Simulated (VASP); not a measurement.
# ZrTaS3 (Pm-3m) in VASP: further runs

ZrTaS3 is run at these levels: PBE; tasks: single point, relaxation of cell and atoms.

Everything below comes from runs of VASP 6.6.1. Logs are shortened: lines on timing, memory, paths and dates and some standing lists are left out, and cuts for length are marked.

## Step 1: The cell of the first run

It takes space group Pm-3m (No. 221, cubic). The conventional cell has a = 4.877 Å, b = 4.877 Å, c = 4.877 Å, α = 90.00°, β = 90.00°, γ = 90.00°. Zr (site symmetry m-3m) has 6 S at 2.44 Å within 3.2 Å. Within 4.5 Å of Ta (site symmetry m-3m) lie 12 S at 3.45 Å and 8 Zr at 4.22 Å. S (site symmetry 4/mmm) has 2 Zr at 2.44 Å within 3.2 Å.

The cell was generated, and may not be a known phase.

## Step 2: Single point, PBE, collinear spin

INCAR reads:

```
SYSTEM = ZrTaS3
PREC = Accurate
ENCUT = 520
EDIFF = 1E-7
ISMEAR = 0
SIGMA = 0.1
LREAL = .False.
LASPH = .True.
NELM = 150
ALGO = Normal
ISIF = 2
LWAVE = .False.
LCHARG = .True.
ISPIN = 2
MAGMOM = 0 1 0 0 0
LORBIT = 11
LMAXMIX = 4
GGA = PE
LELF = .True.
LVHAR = .True.
NBANDS = 32
```

KPOINTS reads:

```
Automatic mesh
0
Gamma
  4 4 4
  0 0 0
```

POSCAR reads:

```
ZrTaS3
1.0
    4.8770113319      0.0000000000      0.0000000000
    0.0000000000      4.8770113319      0.0000000000
    0.0000000000      0.0000000000      4.8770113319
Zr Ta S
1 1 3
Direct
    0.0000000000      0.0000000000      0.0000000000
    0.5000000000      0.5000000000      0.5000000000
    0.5000000000      0.0000000000      0.0000000000
    0.0000000000      0.5000000000      0.0000000000
    0.0000000000      0.0000000000      0.5000000000
```

Potentials or basis: VASP PAW PBE potentials, release 64 (Zr_sv, Ta_pv, S).

On the command line:

```sh
> cat potpaw_PBE.64/Zr_sv/POTCAR potpaw_PBE.64/Ta_pv/POTCAR potpaw_PBE.64/S/POTCAR > POTCAR
> mpirun -np 1 vasp_std > vasp.out
```

OUTCAR:

```text
SYSTEM = ZrTaS3
   PREC = Accurate
   ENCUT = 520
   EDIFF = 1E-7
   ISMEAR = 0
   LREAL = .False.
   LASPH = .True.
   NELM = 150
   ISIF = 2
   ISPIN = 2
   LORBIT = 11
   GGA = PE

 ion  position               nearest neighbor table
   1  0.000  0.000  0.000-   3 2.44   4 2.44   5 2.44   5 2.44   4 2.44   3 2.44
   2  0.500  0.500  0.500-
   3  0.500  0.000  0.000-   1 2.44   1 2.44
   4  0.000  0.500  0.000-   1 2.44   1 2.44
   5  0.000  0.000  0.500-   1 2.44   1 2.44

  LATTYP: Found a simple cubic cell.
 ALAT       =     4.8770113319

  Lattice vectors:

 A1 = (   4.8770113319,   0.0000000000,   0.0000000000)
 A2 = (   0.0000000000,   4.8770113319,   0.0000000000)
 A3 = (   0.0000000000,   0.0000000000,   4.8770113319)

Analysis of symmetry for initial positions (statically):
=====================================================================
 Subroutine PRICEL returns:
 Original cell was already a primitive cell.

 Routine SETGRP: Setting up the symmetry group for a
 simple cubic supercell.

 Subroutine GETGRP returns: Found 48 space group operations
 (whereof 48 operations were pure point group operations)
 out of a pool of 48 trial point group operations.

The static configuration has the point symmetry O_h .

Analysis of symmetry for dynamics (positions and initial velocities):
=====================================================================
 Subroutine PRICEL returns:
 Original cell was already a primitive cell.

 Routine SETGRP: Setting up the symmetry group for a
 simple cubic supercell.

 Subroutine GETGRP returns: Found 48 space group operations
 (whereof 48 operations were pure point group operations)
 out of a pool of 48 trial point group operations.

The dynamic configuration has the point symmetry O_h .

Analysis of structural, dynamic, and magnetic symmetry:
=====================================================================
 Subroutine PRICEL returns:
 Original cell was already a primitive cell.

 Routine SETGRP: Setting up the symmetry group for a
 simple cubic supercell.

 Subroutine GETGRP returns: Found 48 space group operations
 (whereof 48 operations were pure point group operations)
 out of a pool of 48 trial point group operations.

The overall configuration has the point symmetry O_h .

 Subroutine INISYM returns: Found 48 space group operations
 (whereof 48 operations are pure point group operations),
 and found     1 'primitive' translations

----------------------------------------------------------------------------------------

                                     Primitive cell

  volume of cell :     116.0009

  direct lattice vectors                    reciprocal lattice vectors
     4.877011332  0.000000000  0.000000000     0.205043608  0.000000000  0.000000000
     0.000000000  4.877011332  0.000000000     0.000000000  0.205043608  0.000000000
     0.000000000  0.000000000  4.877011332     0.000000000  0.000000000  0.205043608

  length of vectors
     4.877011332  4.877011332  4.877011332     0.205043608  0.205043608  0.205043608

  position of ions in fractional coordinates (direct lattice)
     0.000000000  0.000000000  0.000000000
     0.500000000  0.500000000  0.500000000
     0.500000000  0.000000000  0.000000000
     0.000000000  0.500000000  0.000000000
     0.000000000  0.000000000  0.500000000

  ion indices of the primitive-cell ions
   primitive index   ion index
                 1           1
                 2           2
                 3           3
                 4           4
                 5           5

----------------------------------------------------------------------------------------

 KPOINTS: Automatic mesh

Automatic generation of k-mesh.
 Grid dimensions read from file:
 generate k-points for:    4    4    4

 Generating k-lattice:

  Cartesian coordinates                     Fractional coordinates (reciprocal lattice)
     0.051260902  0.000000000  0.000000000     0.250000000  0.000000000  0.000000000
     0.000000000  0.051260902  0.000000000     0.000000000  0.250000000  0.000000000
     0.000000000  0.000000000  0.051260902     0.000000000  0.000000000  0.250000000

  Length of vectors
     0.051260902  0.051260902  0.051260902

  Shift w.r.t. Gamma in fractional coordinates (k-lattice)
     0.000000000  0.000000000  0.000000000

 Subroutine IBZKPT returns following result:
 ===========================================

 Found     10 irreducible k-points:

 Following reciprocal coordinates:
            Coordinates               Weight
  0.000000  0.000000  0.000000      1.000000
  0.250000  0.000000  0.000000      6.000000
  0.500000  0.000000  0.000000      3.000000
  0.250000  0.250000  0.000000     12.000000
  0.500000  0.250000  0.000000     12.000000
  0.500000  0.500000  0.000000      3.000000
  0.250000  0.250000  0.250000      8.000000
  0.500000  0.250000  0.250000     12.000000
  0.500000  0.500000  0.250000      6.000000
[... 26 lines left out ...]
   ISYM   =      2    0-nonsym 1-usesym 2-fastsym
   POTIM  = 0.5000    time-step for ionic-motion
   TEBEG  =    0.0;   TEEND  =   0.0 temperature during run
   PSTRESS=    0.0 pullay stress
   NELECT =      41.0000    total number of electrons
   NUPDOWN=      -1.0000    fix difference up-down
   EMIN   =  10.00;   EMAX   =-10.00  energy-range for DOS
   EFERMI =   0.00;   METHOD = LEGACY
   ISMEAR =     0;   SIGMA  =   0.10  broadening in eV -4-tet -1-fermi 0-gaus
   EFERMI_NEDOS =   21; number of points for ismear=-14 and -15
   IALGO  =     38    algorithm
   IMIX   =      4    mixing-type and parameters
     AMIX     =   0.40;   BMIX     =  1.00
     AMIX_MAG =   1.60;   BMIX_MAG =  1.00
  volume/ion in A,a.u.               =      23.20       156.56
  Fermi-wavevector in a.u.,A,eV,Ry     =   1.157486  2.187331 18.228725  1.339773
  Thomas-Fermi vector in A             =   2.294097
   LORBIT       =     11    0 simple, 1 ext, 2 COOP (PROOUT), +10 PAW based schemes
   GGA     = PE    functional components
   LHFCALC =     F    Hartree Fock is set to
   AEXX    =    0.0000 exact exchange contribution
   IVDW    =     0    specifies the selected vdW correction
   LEPSILON=     F    determine dielectric tensor
   LRPA    =     F    only Hartree local field effects (RPA)
 spin polarized calculation
 Gauss-broadening in eV      SIGMA  =   0.10
  energy-cutoff  :      520.00
  volume of cell :      116.00
 maximum number of plane-waves:      3136
   NGX = 19   NGY = 19   NGZ = 19

 number of electron      40.9999990 magnetization       2.6611843

 Free energy of the ion-electron system (eV)
  ---------------------------------------------------
  ext. energy  EPLUGINS =         0.00000000
  ---------------------------------------------------
  free energy    TOTEN  =       -31.83482440 eV

  energy without entropy =      -31.80912943  energy(sigma->0) =      -31.82197691

 E-fermi :   5.0584     XC(G=0):  -9.8678

 val. band max:        5.0238620206   @ k =   0.5000   0.2500   0.0000
 cond. band min:       5.0874819066   @ k =   0.5000   0.2500   0.2500
 fundamental gap:      0.0636198860
 Fermi energy:         5.0583938630

 spin component 1

 k-point     1 :       0.0000    0.0000    0.0000
  band No.  band energies     occupation
      1     -44.2334      1.00000
      2     -31.3210      1.00000
      3     -31.3210      1.00000
      4     -31.3210      1.00000
      5     -22.3831      1.00000
      6     -22.3831      1.00000
[... 339 lines left out ...]
     31      11.9603      0.00000
     32      12.3783      0.00000
 Fermi energy:         5.0583938630

 spin component 2

 k-point     1 :       0.0000    0.0000    0.0000
  band No.  band energies     occupation
      1     -44.2260      1.00000
      2     -30.0413      1.00000
      3     -30.0413      1.00000
      4     -30.0413      1.00000
      5     -22.3751      1.00000
      6     -22.3751      1.00000
[... 339 lines left out ...]
     31      12.0736      0.00000
     32      13.3440      0.00000

------------------------ aborting loop because EDIFF is reached ----------------------------------------

  FORCE on cell =-STRESS in cart. coord.  units (eV):
  Direction    XX          YY          ZZ          XY          YZ          ZX
  --------------------------------------------------------------------------------------
  -------------------------------------------------------------------------------------
  Total        0.2306588      0.2306588      0.2306588     -0.0000000      0.0000000     -0.0000000
  in kB        3.1858057      3.1858057      3.1858057     -0.0000000      0.0000000     -0.0000000
  external PRESSURE =       3.1858057 kB  Pullay stress =       0.0000000 kB

 VOLUME and BASIS-vectors are now :
 -----------------------------------------------------------------------------
  energy-cutoff  :      520.00
  volume of cell :      116.00
      direct lattice vectors                 reciprocal lattice vectors
     4.877011332  0.000000000  0.000000000     0.205043608  0.000000000  0.000000000
     0.000000000  4.877011332  0.000000000     0.000000000  0.205043608  0.000000000
     0.000000000  0.000000000  4.877011332     0.000000000  0.000000000  0.205043608

 POSITION                                       TOTAL-FORCE (eV/Angst)
 -----------------------------------------------------------------------------------
      0.00000      0.00000      0.00000         0.000000      0.000000      0.000000
      2.43851      2.43851      2.43851         0.000000      0.000000      0.000000
      2.43851      0.00000      0.00000         0.000000      0.000000      0.000000
      0.00000      2.43851      0.00000         0.000000      0.000000      0.000000
      0.00000      0.00000      2.43851         0.000000      0.000000      0.000000
 -----------------------------------------------------------------------------------
    total drift:                                0.000000      0.000000     -0.000000

  FREE ENERGIE OF THE ION-ELECTRON SYSTEM (eV)
  ---------------------------------------------------
  free  energy   TOTEN  =       -31.8348244009 eV

  energy  without entropy=      -31.8091294268  energy(sigma->0) =      -31.82197691

 total charge

# of ion       s       p       d       tot
------------------------------------------
    1        2.192   6.047   1.595   9.834
    2        0.250   5.959   2.132   8.340
    3        1.353   2.392   0.000   3.745
    4        1.353   2.392   0.000   3.745
    5        1.353   2.392   0.000   3.745
--------------------------------------------------
tot          6.499  19.183   3.727  29.410

 magnetization (x)

# of ion       s       p       d       tot
------------------------------------------
    1        0.003   0.001   0.008   0.012
    2        0.149   0.013   1.815   1.976
    3        0.005  -0.082   0.000  -0.077
    4        0.005  -0.082   0.000  -0.077
    5        0.005  -0.082   0.000  -0.077
--------------------------------------------------
tot          0.167  -0.232   1.823   1.758
```

Run time: 93 s. Hardware: 1 thread of AMD EPYC 7R13, shared host; peak memory 0.27 GiB.

Results:

```
Free energy                                           : -31.8348 eV
Pressure                                              : 0.3 GPa
Net moment                                            : 2.66 μB per cell
Site moments                                          : Zr +0.01; Ta +1.98; S -0.08 μB
Valence electrons inside the program's atomic spheres : Zr 9.83; Ta 8.34; S 3.75
```

Levels at points of the mesh, in eV from the Fermi level:
Spin up:
```
           k point  band 18  band 19  band 20  band 21  band 22  band 23  band 24  band 25  band 26  band 27
(0.00, 0.00, 0.00)    -1.12    -1.12    -1.12    -1.01    -1.01    -0.96    -0.96    -0.96     0.69     0.69
(0.50, 0.00, 0.00)    -1.53    -1.53    -0.51    -0.44     0.11     0.55     0.84     0.84     1.60     2.64
(0.50, 0.50, 0.00)    -2.52    -1.17    -0.65    -0.19     0.53     0.53     0.54     0.66     2.84     2.84
(0.50, 0.50, 0.50)    -0.52    -0.52    -0.52    -0.37    -0.37    -0.37    -0.31    -0.31     3.16     3.16
```
Spin down:
```csv
k point,band 17,band 18,band 19,band 20,band 21,band 22
"(0.00, 0.00, 0.00)",-1.15,-1.15,-1.15,-0.29,-0.29,-0.29
"(0.50, 0.00, 0.00)",-2.77,-1.47,-1.47,0.11,1.06,1.55
"(0.50, 0.50, 0.00)",-2.88,-2.54,-0.86,1.28,1.39,1.88
"(0.50, 0.50, 0.50)",-0.66,-0.66,-0.66,-0.17,1.17,1.17
```

Caveat: spin-orbit coupling is left out, which moves the levels of the heavy elements.

## Step 3: Relaxation of cell and atoms, PBE, collinear spin

This run uses another cell than the first one, of 18.00 Å³/atom.

INCAR reads:

```
ALGO = Normal
EDIFF = 1E-7
EDIFFG = -0.04
ENCUT = 600
GGA = PE
IBRION = 2
ISIF = 3
ISMEAR = 0
ISPIN = 2
LASPH = True
LCHARG = False
LMAXMIX = 4
LORBIT = 11
LREAL = False
LWAVE = False
MAGMOM = 0 1 0 0 0
NELM = 150
NSW = 90
PREC = Accurate
SIGMA = 0.1
```

KPOINTS reads:

```
k-points
0
Gamma
  4 4 4
```

Changes to POSCAR since step 2:

```diff
@@ -2,5 +2,5 @@
 1.0
-    4.8770113319      0.0000000000      0.0000000000
-    0.0000000000      4.8770113319      0.0000000000
-    0.0000000000      0.0000000000      4.8770113319
+    4.4812502300      0.0000000000      0.0000000000
+    0.0000000000      4.4812502300      0.0000000000
+    0.0000000000      0.0000000000      4.4812502300
 Zr Ta S
```

Potentials or basis: VASP PAW PBE potentials, release 64 (Zr_sv, Ta_pv, S).

On the command line:

```sh
> cat potpaw_PBE.64/Zr_sv/POTCAR potpaw_PBE.64/Ta_pv/POTCAR potpaw_PBE.64/S/POTCAR > POTCAR
> mpirun -np 1 vasp_std > vasp.out
```

Wall time 5.2 min (1 thread of AMD EPYC 7R13, shared host); peak memory 0.28 GiB.

Results (log left out):

```
Free energy                                           : -31.8045 eV
Relaxed volume                                        : 23.39 Å³/atom
Relaxed cell                                          : a = 4.890 Å, b = 4.890 Å, c = 4.890 Å, α = 90.00°, β = 90.00°, γ = 90.00°
Space group after relaxing (to 0.1 Å)                 : Pm-3m (No. 221)
Energy gained by relaxing                             : 465.2 meV/atom
Ionic steps                                           : 4
Pressure after relaxing                               : -0.2 GPa
Net moment                                            : -2.67 μB per cell
Site moments                                          : Zr -0.01; Ta -1.98; S +0.07 μB
Valence electrons inside the program's atomic spheres : Zr 9.82; Ta 8.34; S 3.74
```

The path:
| step | energy change (eV) | largest force (eV/Å) | pressure (GPa) | volume (Å³) |
| --- | --- | --- | --- | --- |
| 1 | 0.0000 | 0.0000 | 30.87 | 89.99 |
| 2 | -1.3183 | 0.0000 | -10.23 | 143.14 |
| 3 | -2.3194 | 0.0000 | -1.18 | 118.44 |
| 4 | -2.3262 | 0.0000 | -0.24 | 116.95 |

Final structure:
```
Zr Ta S
1.0
     4.89034    0.00000    0.00000
     0.00000    4.89034    0.00000
     0.00000    0.00000    4.89034
Zr Ta S
1 1 3
Cartesian
  0.0000 0.0000 0.0000
  2.4452 2.4452 2.4452
  2.4452 0.0000 0.0000
  0.0000 2.4452 0.0000
  0.0000 0.0000 2.4452
```

Levels at points of the mesh, in eV from the Fermi level:
Spin up:
```
           k point  band 16  band 17  band 18  band 19  band 20  band 21  band 22  band 23
(0.00, 0.00, 0.00)    -1.96    -1.15    -1.15    -1.15    -0.27    -0.27    -0.27    -0.11
(0.50, 0.00, 0.00)    -3.44    -2.74    -1.47    -1.47     0.13     1.54     2.11     2.15
(0.50, 0.50, 0.00)    -2.85    -2.85    -2.54    -0.85     1.28     1.37     1.86     1.88
(0.50, 0.50, 0.50)    -4.62    -0.66    -0.66    -0.66    -0.17     1.16     1.16     1.16
```
Spin down:
```tsv
k point	band 19	band 20	band 21	band 22	band 23	band 24	band 25
(0.00, 0.00, 0.00)	-1.13	-1.13	-1.01	-1.01	-0.95	-0.95	-0.95
(0.50, 0.00, 0.00)	-1.53	-0.46	0.13	0.53	0.82	0.82	1.57
(0.50, 0.50, 0.00)	-1.16	-0.66	-0.19	0.51	0.52	0.52	0.63
(0.50, 0.50, 0.50)	-0.51	-0.51	-0.37	-0.37	-0.37	-0.33	-0.33
```

Caveat: the volume moved by over 15 % at a fixed basis, so the end points are rough; the highest band isn't always empty, so the run may have too few bands; spin-orbit coupling is left out, which moves the levels of the heavy elements.

## Step 4: Single point, PBE, collinear spin

This run uses another cell than the first one, of 23.34 Å³/atom.

INCAR reads:

```
SYSTEM = ZrTaS3
  PREC = Accurate
  ENCUT = 520
  EDIFF = 1E-6
  ISMEAR = 0
  SIGMA = 0.1
  LREAL = .FALSE.
  LASPH = .TRUE.
  NELM = 150
  ALGO = Normal
  ISIF = 2
  LWAVE = .FALSE.
  LCHARG = .FALSE.
  ISPIN = 2
  MAGMOM = 0 2.68 0 0 0
  LORBIT = 11
  LMAXMIX = 4
  GGA = PE
  NBANDS = 32
```

KPOINTS reads:

```
Automatic mesh
0
G
  8 8 8
  0 0 0
```

Changes to POSCAR since step 3:

```diff
@@ -2,5 +2,5 @@
 1.0
-    4.4812502300      0.0000000000      0.0000000000
-    0.0000000000      4.4812502300      0.0000000000
-    0.0000000000      0.0000000000      4.4812502300
+    4.8866488976      0.0000000000      0.0000000000
+    0.0000000000      4.8866488976      0.0000000000
+    0.0000000000      0.0000000000      4.8866488976
 Zr Ta S
```

On the command line:

```sh
> cat potpaw_PBE.64/Zr_sv/POTCAR potpaw_PBE.64/Ta_pv/POTCAR potpaw_PBE.64/S/POTCAR > POTCAR
> mpirun -np 1 vasp_std > vasp.out
```

Wall time 3.4 min (1 thread of AMD EPYC 7R13, shared host); peak memory 0.38 GiB.

The run converged. Its results:

```
Free energy                                           : -31.8785 eV
Pressure                                              : 0.0 GPa
Net moment                                            : 2.89 μB per cell
Site moments                                          : Zr +0.06; Ta +2.05; S -0.07 μB
Valence electrons inside the program's atomic spheres : Zr 9.82; Ta 8.36; S 3.75
```

Levels at points of the mesh, in eV from the Fermi level:
Spin up:
```csv
k point,band 18,band 19,band 20,band 21,band 22,band 23,band 24,band 25,band 26,band 27
"(0.00, 0.00, 0.00)",-1.23,-1.23,-1.23,-1.04,-1.04,-1.04,-1.02,-1.02,0.57,0.57
"(0.50, 0.00, 0.00)",-1.63,-1.63,-0.55,-0.45,-0.04,0.51,0.78,0.78,1.50,2.47
"(0.50, 0.50, 0.00)",-2.64,-1.22,-0.67,-0.23,0.47,0.47,0.49,0.55,2.67,2.67
"(0.50, 0.50, 0.50)",-0.62,-0.62,-0.62,-0.42,-0.42,-0.42,-0.32,-0.32,2.98,2.98
```
Spin down:
| k point | band 17 | band 18 | band 19 | band 20 | band 21 | band 22 |
| --- | --- | --- | --- | --- | --- | --- |
| (0.00, 0.00, 0.00) | -1.25 | -1.25 | -1.25 | -0.35 | -0.35 | -0.35 |
| (0.50, 0.00, 0.00) | -2.82 | -1.56 | -1.56 | 0.02 | 1.12 | 1.56 |
| (0.50, 0.50, 0.00) | -2.94 | -2.65 | -0.93 | 1.29 | 1.44 | 1.83 |
| (0.50, 0.50, 0.50) | -0.75 | -0.75 | -0.75 | -0.17 | 1.22 | 1.22 |

Caveat: spin-orbit coupling is left out, which moves the levels of the heavy elements.

## Step 5: Overview

| task | cell | k mesh | cutoff (eV) | gap on the mesh (eV) | pressure (GPa) | moment (μB) |
| --- | --- | --- | --- | --- | --- | --- |
| single point | a = 4.877 Å, 5 atoms | 4 × 4 × 4 | 520 | none | 0.3 | 2.66 |
| relaxation of cell and atoms | relaxed from a = 4.481 Å, 5 atoms | 4 × 4 × 4 | 600 | - | -0.2 | 2.67 |
| single point | a = 4.887 Å, 5 atoms | 8 × 8 × 8 | 520 | none | 0.0 | 2.89 |

Alike in all rows: level PBE; potentials or basis VASP PAW PBE potentials, release 64 (Zr_sv, Ta_pv, S); spin collinear; smearing gaussian 0.1 eV.

Caveats: spin-orbit coupling is left out, which moves the levels of the heavy elements; the volume moved by over 15 % at a fixed basis, so the end points are rough (at least some runs); the highest band isn't always empty, so the run may have too few bands (at least some runs).

Total energies depend on the potentials used, so only differences within one code and one set of settings carry meaning.

The gap in the log of VASP goes by the Fermi energy; the results here count the filled bands.

Follow-up:

The output of one of the VASP runs behind these results (ZrTaS3, PBE, 4×4×4 mesh) holds a warning:

```
Your highest band is occupied at some k-points! Unless you are
performing a calculation for an insulator or semiconductor, without
unoccupied bands, you have included TOO FEW BANDS!! Please increase
the parameter NBANDS in file INCAR to ensure that the highest band
is unoccupied at all k-points. It is always recommended to include
a few unoccupied bands to accelerate the convergence of
molecular-dynamics runs (even for insulators or semiconductors),
since the presence of unoccupied bands improves wavefunction
prediction and helps to suppress 'band-crossings'.
```

With 25 bands the highest one wasn't always empty. A run without an empty band can't tell whether further states should be occupied, and if they should, its results are off.

So the calculation was run again with this line in the INCAR, and nothing else changed:

```
NBANDS = 35
```

The warning no longer appears.

|  | first run | second run |
| --- | --- | --- |
| energy per atom, σ → 0 (eV) | -6.3584 | -6.2531 |
| relaxed volume per atom (Å³) | 23.39 | 22.65 |
| relaxed length of the first cell vector (Å) | 4.890 | 4.838 |
| size of the cell's net moment (μB) | 2.67 | 0.00 |

With the change the net moment falls by 2.67 μB and the energy per atom rises by 0.1053 eV. The two runs also end with different moments, so these changes include that of the magnetic state. The second has the higher free energy, so it isn't the ground state, and its values don't replace the first's.

Both runs used VASP 6.6.1, the later one in a build with local bug fixes that don't change this comparison. The second took 196 s on one core of an Intel Xeon 6975P-C, on a shared host.
